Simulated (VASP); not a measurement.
## HPt16 (a cell with a defect): single point with PBE

The system is HPt16 (a cell with a defect).

```
Pt H
1.0
    -4.07293    4.07293    4.07293
     4.07293   -4.07293    4.07293
     4.07293    4.07293   -4.07293
Pt H
16 1
Cartesian
  -0.0335 0.0587 -0.1266
  4.0417 1.9472 -2.0099
  4.0994 -0.0142 -0.0181
  4.0991 -2.0217 1.9893
  2.0523 4.0782 -2.0625
  2.0477 2.0365 -0.0157
  2.1589 0.0591 2.0656
  2.0476 -2.0202 4.0423
  0.0432 4.0739 -0.0158
  0.0213 2.0469 2.0107
  0.0216 0.0053 4.0528
  4.1159 2.0513 2.0059
  -2.0227 4.0588 2.0057
  -1.9994 2.0270 4.0314
  2.0480 4.0740 1.9890
  2.0627 2.0528 4.0575
  0.6275 -0.5882 1.4052
```

- Program: VASP 6.6.1
- Task: single point
- Functional: PBE
- Potentials or basis: VASP PAW PBE potentials, release 64 (Pt, H)
- Cutoff: 400 eV
- k mesh: 3 × 3 × 3
- Occupations: fermi-dirac, width 1 eV
- Spin: no spin polarisation
- Dipole correction: no
- Further INCAR settings: ALGO = Normal; EDIFF = 1e-06; NBANDS = 94

```json
{
 "Pressure": "2.0 GPa",
 "Largest force": "0.037 eV/Å",
 "Band gap on the k mesh": "zero (an odd number of electrons rules out a gap without spin polarisation)"
}
```

Forces in eV/Å, atoms in the order of the input:
```
Pt  -0.006  0.016 -0.016
Pt  -0.005 -0.016  0.007
Pt  -0.006  0.000  0.006
Pt  -0.003  0.006 -0.001
Pt   0.007 -0.001 -0.003
Pt  -0.007  0.001  0.007
Pt   0.016  0.015  0.008
Pt  -0.005  0.006  0.000
Pt   0.001  0.005  0.005
Pt   0.006 -0.006 -0.007
Pt   0.004 -0.002 -0.008
Pt   0.001  0.005  0.003
Pt  -0.005 -0.002  0.006
Pt   0.002 -0.001 -0.003
Pt  -0.005  0.005 -0.002
Pt   0.000  0.005  0.004
H    0.007 -0.036 -0.008
```

Stress tensor (GPa, compression positive):
```
 1.96  0.25  0.29
 0.25  1.98 -0.26
 0.29 -0.26  1.97
```

Levels at points of the mesh, in eV from the Fermi level:
```
           k point  band 82  band 83  band 84  band 85  band 86  band 87  band 88  band 89  band 90  band 91
(0.00, 0.00, 0.00)     0.18     0.69     0.69     0.72     0.72     0.76     0.77     0.77     0.77     0.81
```

Wall time 37 min on 1 thread of Oxide Virtual Turin-like Processor, with other jobs on the host, peak memory 0.39 GiB.

Caveat: the k points lie up to 0.36 Å⁻¹ apart, too coarse for converged energies and pressures of a metal; the highest band isn't always empty, so the run may have too few bands; so wide a smearing shifts energies and pressures; spin-orbit coupling is left out, which moves the levels of the heavy elements.

A closer look at the VASP input:

The output of the VASP run above holds a warning:

```
Your highest band is occupied at some k-points! Unless you are
performing a calculation for an insulator or semiconductor, without
unoccupied bands, you have included TOO FEW BANDS!! Please increase
the parameter NBANDS in file INCAR to ensure that the highest band
is unoccupied at all k-points. It is always recommended to include
a few unoccupied bands to accelerate the convergence of
molecular-dynamics runs (even for insulators or semiconductors),
since the presence of unoccupied bands improves wavefunction
prediction and helps to suppress 'band-crossings'.
```

With 94 bands the highest one wasn't always empty. A run without an empty band can't tell whether further states should be occupied, and if they should, its results are off.

The run was repeated with this line in the INCAR, and nothing else changed:

```
NBANDS = 132
```

The warning no longer appears.

|  | first run | second run |
| --- | --- | --- |
| energy per atom, σ → 0 (eV) | -6.1062 | -6.0821 |
| pressure (GPa) | 1.97 | 2.48 |
| largest force on an atom (eV/Å) | 0.037 | 0.033 |

With the change the energy per atom rises by 0.0241 eV and the pressure rises by 0.51 GPa. As far as this setting goes, the second run's values are the better ones. The other settings and the input cell are as before, and weren't tested.

Both runs used VASP 6.6.1, the later one in a build with local bug fixes that don't change this comparison. The second took 5.5 min on one core of an Intel Xeon 6975P-C, on a shared host.

The calculation was started with:

```sh
cat potpaw_PBE.64/Pt/POTCAR potpaw_PBE.64/H/POTCAR > POTCAR
mpirun -np 1 vasp_std > vasp.out
```
